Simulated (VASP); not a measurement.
# A VASP study of ZnO (zincite) (PBE): structure first, properties next, part 7 of 7

How well does PBE reproduce what experiment finds for ZnO (zincite)? The cell is relaxed first, and properties follow on it. The start is a cell from a database of measured crystal structures.

VASP 6.6.1, plane waves and PAW; the level of theory is named at each step.

So far, gap on the k-mesh (eV): step 2 (full relaxation (PBE)) 0.717; step 7 (zone-centre phonons (PBE)) 0.717; step 8 (independent-particle dielectric function (PBE)) 0.717; step 9 (core levels (PBE)) 0.717; step 10 (a semilocal run for the hybrid's start) 0.713.

## 12. Bands along the symmetry lines (TB-mBJ)

This step: TB-mBJ; plane waves and PAW (Zn, O) (VASP 6.6.1).

Levels along the symmetry lines show where the bands peak and cross; KPOINTS_OPT computes them in the converged potential. TB-mBJ is a local potential fitted to gaps: it costs far less than a hybrid but gives no energy.

INCAR

```
SYSTEM = ZnO
PREC = Accurate
ENCUT = 520
EDIFF = 1E-06
NELM = 150
ISMEAR = 0
SIGMA = 0.05
LREAL = .FALSE.
ALGO = Normal
METAGGA = MBJ
LASPH = .TRUE.
NBANDS = 32
LORBIT = 11
LWAVE = .FALSE.
LCHARG = .FALSE.
KPAR = 4
```

POSCAR

```
ZnO
1.0
    3.2885064752      0.0000000000      0.0000000000
   -1.6442532376      2.8479301480      0.0000000000
    0.0000000000      0.0000000000      5.3018776255
Zn O
2 2
Direct
    0.3333333333      0.6666666667      0.4996979181
    0.6666666667      0.3333333333      0.9996979181
    0.6666666667      0.3333333333      0.3793120819
    0.3333333333      0.6666666667      0.8793120819
```

KPOINTS

```
Automatic mesh
0
Gamma
8 8 4
0 0 0
```

KPOINTS_OPT

```
Line mode
16
Line-mode
Reciprocal
  0.00000000   0.00000000   0.00000000 GAMMA
  0.50000000   0.00000000   0.00000000 M

  0.50000000   0.00000000   0.00000000 M
  0.33333333   0.33333333   0.00000000 K

  0.33333333   0.33333333   0.00000000 K
  0.00000000   0.00000000   0.00000000 GAMMA

  0.00000000   0.00000000   0.00000000 GAMMA
  0.00000000   0.00000000   0.50000000 A

  0.00000000   0.00000000   0.50000000 A
  0.50000000   0.00000000   0.50000000 L

  0.50000000   0.00000000   0.50000000 L
  0.33333333   0.33333333   0.50000000 H

  0.33333333   0.33333333   0.50000000 H
  0.00000000   0.00000000   0.50000000 A

  0.50000000   0.00000000   0.50000000 L
  0.50000000   0.00000000   0.00000000 M

  0.33333333   0.33333333   0.00000000 K
  0.33333333   0.33333333   0.50000000 H
```

The projector-augmented-wave data sets are Zn and O (PBE family, release 64).

Command:

```sh
$ mpirun -np 4 vasp_std
```

The log of the run:

```text
[banner, memory and clock lines left out]
running    4 mpi-ranks, on    1 nodes
 distrk:  each k-point on    1 cores,    4 groups
 distr:  one band on    1 cores,    1 groups

 POSCAR found type information on POSCAR ZnO
 POSCAR found :  2 types and       4 ions
|                                                                             |
|               ----> ADVICE to this user running VASP <----                  |
|                                                                             |
|     You enforced a specific xc type in the INCAR file but a different       |
|     [... a line on the potential file left out ...]
|     I HOPE YOU KNOW WHAT YOU ARE DOING!                                     |
|                                                                             |

 LDA part: xc-table for (None), standard interpolation
 POSCAR, INCAR and KPOINTS ok, starting setup
 FFT: planning ... GRIDC
 FFT: planning ... GRID_SOFT
 FFT: planning ... GRID
 WAVECAR not read
 entering main loop
       N       E                     dE             d eps       ncg     rms          rms(c)
DAV:   1     0.530018229246E+03    0.53002E+03   -0.16667E+04  1984   0.157E+03
DAV:   2     0.240329946743E+03   -0.28969E+03   -0.26081E+03  1952   0.364E+02
DAV:   3     0.204983960921E+03   -0.35346E+02   -0.34684E+02  2312   0.122E+02
DAV:   4     0.204341610384E+03   -0.64235E+00   -0.64173E+00  2072   0.172E+01
DAV:   5     0.204338622225E+03   -0.29882E-02   -0.29881E-02  2336   0.123E+00    0.137E+01
DAV:   6     0.206276609224E+03    0.19380E+01   -0.43001E+01  2520   0.130E+02    0.187E+01
DAV:   7     0.207572067235E+03    0.12955E+01   -0.96348E+00  2632   0.437E+01    0.918E+00
DAV:   8     0.209261869724E+03    0.16898E+01   -0.10939E+00  2848   0.136E+01    0.346E+00
DAV:   9     0.211233707681E+03    0.19718E+01   -0.43590E-01  2432   0.823E+00    0.517E-01
DAV:  10     0.211349006618E+03    0.11530E+00   -0.24893E-01  2248   0.484E+00    0.763E-01
DAV:  11     0.212082719358E+03    0.73371E+00   -0.44225E-02  2464   0.184E+00    0.236E-01
DAV:  12     0.211984751637E+03   -0.97968E-01   -0.26673E-02  2304   0.177E+00    0.361E-01
DAV:  13     0.212163195776E+03    0.17844E+00   -0.61684E-03  2208   0.145E+00    0.160E-01
DAV:  14     0.212207142924E+03    0.43947E-01   -0.21785E-03  2528   0.986E-01    0.170E-01
DAV:  15     0.212226460714E+03    0.19318E-01   -0.52343E-04  2184   0.340E-01    0.142E-01
DAV:  16     0.212271747915E+03    0.45287E-01   -0.50246E-04  2352   0.276E-01    0.825E-02
DAV:  17     0.212289531158E+03    0.17783E-01   -0.12490E-04  2248   0.123E-01    0.887E-02
DAV:  18     0.212303211587E+03    0.13680E-01   -0.18484E-05  2208   0.370E-02    0.696E-02
DAV:  19     0.212332695869E+03    0.29484E-01   -0.12427E-04  2160   0.776E-02    0.427E-02
DAV:  20     0.212350616703E+03    0.17921E-01   -0.21176E-05  2672   0.475E-02    0.380E-02
DAV:  21     0.212364552347E+03    0.13936E-01   -0.22529E-05  2280   0.387E-02    0.254E-02
DAV:  22     0.212381442308E+03    0.16890E-01   -0.27807E-05  2184   0.444E-02    0.129E-02
DAV:  23     0.212385747377E+03    0.43051E-02   -0.81487E-06  2256   0.236E-02    0.145E-02
DAV:  24     0.212395577573E+03    0.98302E-02   -0.80604E-06  2208   0.198E-02    0.413E-03
DAV:  25     0.212398665653E+03    0.30881E-02   -0.37229E-06  2152   0.174E-02    0.602E-03
DAV:  26     0.212400856241E+03    0.21906E-02   -0.85296E-07  1512   0.161E-02    0.350E-03
DAV:  27     0.212401586569E+03    0.73033E-03   -0.70792E-07  1552   0.711E-03    0.309E-03
DAV:  28     0.212404057473E+03    0.24709E-02   -0.65682E-07  1328   0.681E-03    0.146E-03
DAV:  29     0.212406732995E+03    0.26755E-02   -0.11401E-06  1640   0.733E-03    0.214E-03
DAV:  30     0.212407272249E+03    0.53925E-03   -0.55188E-07   992   0.657E-03    0.984E-04
[...]
DAV:  37     0.212407364480E+03   -0.16136E-03   -0.23022E-09   968   0.634E-04    0.247E-04
DAV:  38     0.212407443009E+03    0.78529E-04   -0.12243E-09   960   0.621E-04    0.117E-04
DAV:  39     0.212407523783E+03    0.80775E-04   -0.19143E-09   960   0.359E-04    0.122E-04
DAV:  40     0.212407651087E+03    0.12730E-03   -0.28940E-09   960   0.540E-04    0.302E-05
DAV:  41     0.212407725284E+03    0.74197E-04   -0.22470E-09   960   0.380E-04    0.879E-05
DAV:  42     0.212407718194E+03   -0.70901E-05   -0.11101E-09   960   0.318E-04    0.141E-05
DAV:  43     0.212407732863E+03    0.14669E-04   -0.16775E-10   960   0.125E-04    0.506E-05
DAV:  44     0.212407740945E+03    0.80819E-05   -0.11598E-10   960   0.942E-05    0.471E-05
DAV:  45     0.212407738421E+03   -0.25240E-05   -0.32728E-11   960   0.883E-05    0.363E-05
DAV:  46     0.212407718695E+03   -0.19726E-04   -0.53112E-11   960   0.408E-05    0.168E-05
DAV:  47     0.212407714999E+03   -0.36961E-05   -0.13328E-11   960   0.434E-05    0.182E-05
DAV:  48     0.212407714033E+03   -0.96528E-06   -0.77873E-12   960   0.377E-05
   1 F= 0.21240771E+03 E0= 0.21240771E+03  d E =-.106337E-17
 Start KPOINTS_OPT (optional k-point list driver)
k-point batch [1-30\144]
       N       E                     dE             ncg
DAV:   1     0.660864354981E+04   -0.23184E+05     2024
DAV:   2    -0.198215566221E+04   -0.85908E+04     1936
DAV:   3    -0.292319805807E+04   -0.94104E+03     2248
DAV:   4    -0.294074661853E+04   -0.17549E+02     2152
DAV:   5    -0.294082146864E+04   -0.74850E-01     2296
DAV:   6    -0.294082209299E+04   -0.62435E-03     2200
DAV:   7    -0.294082209999E+04   -0.69962E-05     2184
DAV:   8    -0.294082210015E+04   -0.16581E-06     1528
[...]
k-point batch [121-144\144]
       N       E                     dE             ncg
DAV:   1     0.136829167815E+05   -0.29157E+05     1592
DAV:   2     0.662582084653E+04   -0.70571E+04     1544
DAV:   3     0.585339963860E+04   -0.77242E+03     1792
DAV:   4     0.583938341944E+04   -0.14016E+02     1744
DAV:   5     0.583932107694E+04   -0.62343E-01     1840
DAV:   6     0.583932053257E+04   -0.54437E-03     1800
DAV:   7     0.583932052639E+04   -0.61831E-05     1792
DAV:   8     0.583932052626E+04   -0.12784E-06     1232
```

It took 1.8 min on 4 MPI ranks of AMD EPYC 7R43, shared host; peak memory 0.74 GiB.

From OUTCAR (step 12):

```text
   NELECT =      36.0000    total number of electrons

 E-fermi :   2.5599

 k-point     1 :       0.0000    0.0000    0.0000
  band No.  band energies     occupation
    ...
     14       1.6067      2.00000
     15       1.6069      2.00000
     16       2.1875      2.00000
     17       2.2728      2.00000
     18       2.2728      2.00000
     19       4.8050      0.00000
     20       9.3712      0.00000
     21      12.0234      0.00000
     22      16.9396      0.00000
     23      16.9417      0.00000
    ...

  Total     -223.4511846   -223.4511846   -223.3372062      0.0000000      0.0000000      0.0000000
  in kB    -7210.0040714  -7210.0040712  -7206.3263783      0.0000000      0.0000000      0.0000000
  external PRESSURE =   -7208.7781736 kB  Pullay stress =       0.0000000 kB

 POSITION                                       TOTAL-FORCE (eV/Angst)
 -----------------------------------------------------------------------------------
     -0.00000      1.89862      2.64934         0.000000     -0.000000      0.085818
      1.64425      0.94931      5.30028        -0.000000      0.000000      0.085818
      1.64425      0.94931      2.01107         0.000000      0.000000     -0.085818
     -0.00000      1.89862      4.66201         0.000000     -0.000000     -0.085818
 -----------------------------------------------------------------------------------
    total drift:                               -0.000001     -0.000001      0.502656

  FREE ENERGIE OF THE ION-ELECTRON SYSTEM (eV)
  ---------------------------------------------------
  free  energy   TOTEN  =       212.4077140333 eV

  energy  without entropy=      212.4077140333  energy(sigma->0) =      212.40771403

[... 9 parts as in an earlier step ...]

[... 8 further parts left out ...]
```

This functional is a potential without an energy, so its energies, forces and stress mean nothing and are not read.

Numbers from this step:

```yaml
scf_cycles: 48
bands: 32
irreducible_k_points: 30
fermi_energy: 2.560 eV
least_gap_on_mesh_and_path: 2.532 eV
least_direct_gap_on_mesh_and_path: 2.532 eV
```

Electronic bands along the path, in eV, zero at the valence-band top; v1 is the highest filled band, c1 the lowest empty one:

```
          point     v4     v3     v2     v1    c1    c2     c3
              Γ  -0.67  -0.09   0.00   0.00  2.53  7.10   9.75
0.47 of the way  -1.21  -1.19  -0.38  -0.30  4.49  8.67   9.73
              M  -2.31  -1.91  -1.01  -0.72  7.42  8.49   9.30
0.47 of the way  -2.56  -1.96  -1.20  -0.96  8.00  8.93   9.37
              K  -2.95  -1.56  -1.56  -1.39  9.34  9.34   9.46
0.47 of the way  -1.95  -1.51  -0.61  -0.57  5.52  9.26  10.02
              Γ  -0.67  -0.09   0.00   0.00  2.53  7.10   9.75
0.47 of the way  -0.58  -0.58  -0.08  -0.08  3.28  6.48  10.30
              A  -0.33  -0.33  -0.33  -0.33  4.93  4.93  11.90
0.53 of the way  -1.11  -1.11  -0.83  -0.83  6.39  6.39  11.19
              L  -1.27  -1.27  -1.17  -1.17  7.48  7.48  10.09
0.53 of the way  -1.78  -1.78  -1.10  -1.10  8.26  8.26  10.14
              H  -2.15  -2.15  -1.08  -1.08  9.61  9.61   9.70
0.53 of the way  -1.12  -1.12  -0.92  -0.92  6.49  6.49  11.30
              A  -0.33  -0.33  -0.33  -0.33  4.93  4.93  11.90
      jump to L  -1.27  -1.27  -1.17  -1.17  7.48  7.48  10.09
0.47 of the way  -1.81  -1.68  -0.94  -0.90  7.23  8.13   9.67
              M  -2.31  -1.91  -1.01  -0.72  7.42  8.49   9.30
      jump to K  -2.95  -1.56  -1.56  -1.39  9.34  9.34   9.46
0.47 of the way  -2.75  -1.58  -1.34  -1.34  9.44  9.44   9.52
              H  -2.15  -2.15  -1.08  -1.08  9.61  9.61   9.70
```

Of the projections kept (Zn, O), the largest for each band there; the rest of the weight can lie on other orbitals:

```
point       v4       v3       v2       v1       c1       c2       c3
    Γ   O 0.57   O 0.61   O 0.59   O 0.59  Zn 0.65  Zn 0.81   O 0.70
    M  Zn 0.62   O 0.52  Zn 0.50   O 0.58  Zn 0.66  Zn 0.51  Zn 0.74
    K  Zn 0.80  Zn 0.54  Zn 0.54  Zn 0.51  Zn 0.58  Zn 0.58  Zn 0.93
    Γ   O 0.57   O 0.61   O 0.59   O 0.59  Zn 0.65  Zn 0.81   O 0.70
    A   O 0.58   O 0.58   O 0.58   O 0.58  Zn 0.50  Zn 0.50  Zn 0.79
    L   O 0.54   O 0.54   O 0.54   O 0.54  Zn 0.79  Zn 0.79   O 0.53
```

The gap moves by +1.82 eV against PBE.

## 13. What came out

| Property | Result |
| --- | --- |
| relaxed volume | 12.41 Å³/atom |
| relaxed conventional cell a, b, c | 3.289, 3.289, 5.302 Å; angles 90.0, 90.0, 120.0° |
| space group after relaxing, within 0.02 Å | P6_3mc (No. 186) |
| band gap | 0.717 eV, direct |
| gap among the points of the DOS mesh alone, an upper bound | 0.717 eV |
| highest zone-centre mode | 509 cm⁻¹ |
| strongest peak of ε2, mean over directions | 10.3 eV |
| shallowest level of the frozen cores | Zn1 3p, 77.5 eV deep |
| band gap (HSE06) | 2.40 eV, direct |
| band gap (TB-mBJ) | 2.53 eV, direct |

**Reading.** With PBE, ZnO (zincite) relaxes to 12.41 Å³/atom in space group P6_3mc (held by the symmetry of the run) and has a direct gap of 0.717 eV (2.40 eV with HSE06). Against the listed cell the volume lies +4.3 % (a +1.2 %, c +1.8 %). Zone-centre phonons (PBE): Mean Born effective charge: Zn1 2.19, O3 -2.19 e. Zone-centre phonons (PBE): The highest mode in this list at Γ, 509.2 cm⁻¹, is mostly motion of O (99 % of the kinetic energy). Bands along the symmetry lines (HSE06): The path shows a direct gap of 2.40 eV (valence top at Γ, conduction bottom at Γ). Bands along the symmetry lines (TB-mBJ): On this path the gap is direct, 2.53 eV, with the valence top at Γ and the conduction bottom at Γ. The other levels ran on the cell relaxed with PBE, and without spin-orbit coupling unless named. The gaps belong to a cell whose volume lies +4.3 % from the listed one, and gaps move with volume, which bears on their distance from experiment. Semilocal functionals usually underestimate gaps. Modes at Γ alone can't show that the crystal is stable at other wave vectors, and the LO-TO splitting is not included. No search among competing phases was made, and a listed structure need not be the one stable at ambient conditions. All values are for a static lattice at zero temperature.

Computed beside measured:

| quantity | measured | PBE | HSE06 | TB-mBJ |
| --- | --- | --- | --- | --- |
| lattice constant a (Å) | 3.24945 | 3.289 (+1.2 %) | - | - |
| lattice constant c (Å) | 5.20574 | 5.302 (+1.8 %) | - | - |
| band gap (least gap) (eV) | 3.38 | 0.72 (-2.66 eV) | 2.40 (-0.98 eV) | 2.53 (-0.85 eV) |
| Raman mode, E2(low) (cm⁻¹) | 95 | 93 (-1.9 %) | - | - |
| Raman mode, A1(TO) (cm⁻¹) | 374 | 351 (-6.3 %) | - | - |
| Raman mode, E2(high) (cm⁻¹) | 434.6 | 404 (-7.0 %) | - | - |

Cost of the run behind each band gap, in core time: PBE 4.5 min, HSE06 2.1 h, TB-mBJ 7.1 min.

Measured values from arxiv:0808.0492 (2008), pmc:10652265 (2023) and pmc:6864518 (2019).

Verdict: Measured modes were matched to the nearest mode of that symmetry; at PBE, 3 of them have a partner, and the computed frequencies miss them by 5.1 % on average (mean signed -5.1 %), which is fair agreement. The lattice constant a is off by +1.2 %: fair agreement. The lattice constant c is off by +1.8 %: fair agreement. For the band gap, of the levels listed nearest comes TB-mBJ (-0.85 eV, a clear miss) and farthest PBE (-2.66 eV, a clear miss). Zero-point and thermal motion shift the measured gap. The grades are ours: good and fair within 0.7 and 1.5 % for the lattice constant a, 0.8 and 2 % for the lattice constant c and 3 and 7 % for the Raman mode. For lattice constants and Raman mode the calculation has a static lattice, without zero-point motion or thermal expansion (measured at up to 300 K). As a rule both would widen the computed cell, so the excess over experiment is if anything larger than shown.

[Lines on the potential files, build, host, timing and source positions are cut from VASP's logs without a mark.]

[Logs are printed without paths, hosts, clocks, repeated set-up lines and the standing remarks that a program may print on its own settings, such as how far it seeks lower states.]

[Hosts, paths, dates, database ids (printed as entryN), source tags and the programs' standing remarks are cut or masked in the printed files.]

[A measured line is paired with the nearest computed mode of its activity, which favours agreement.]
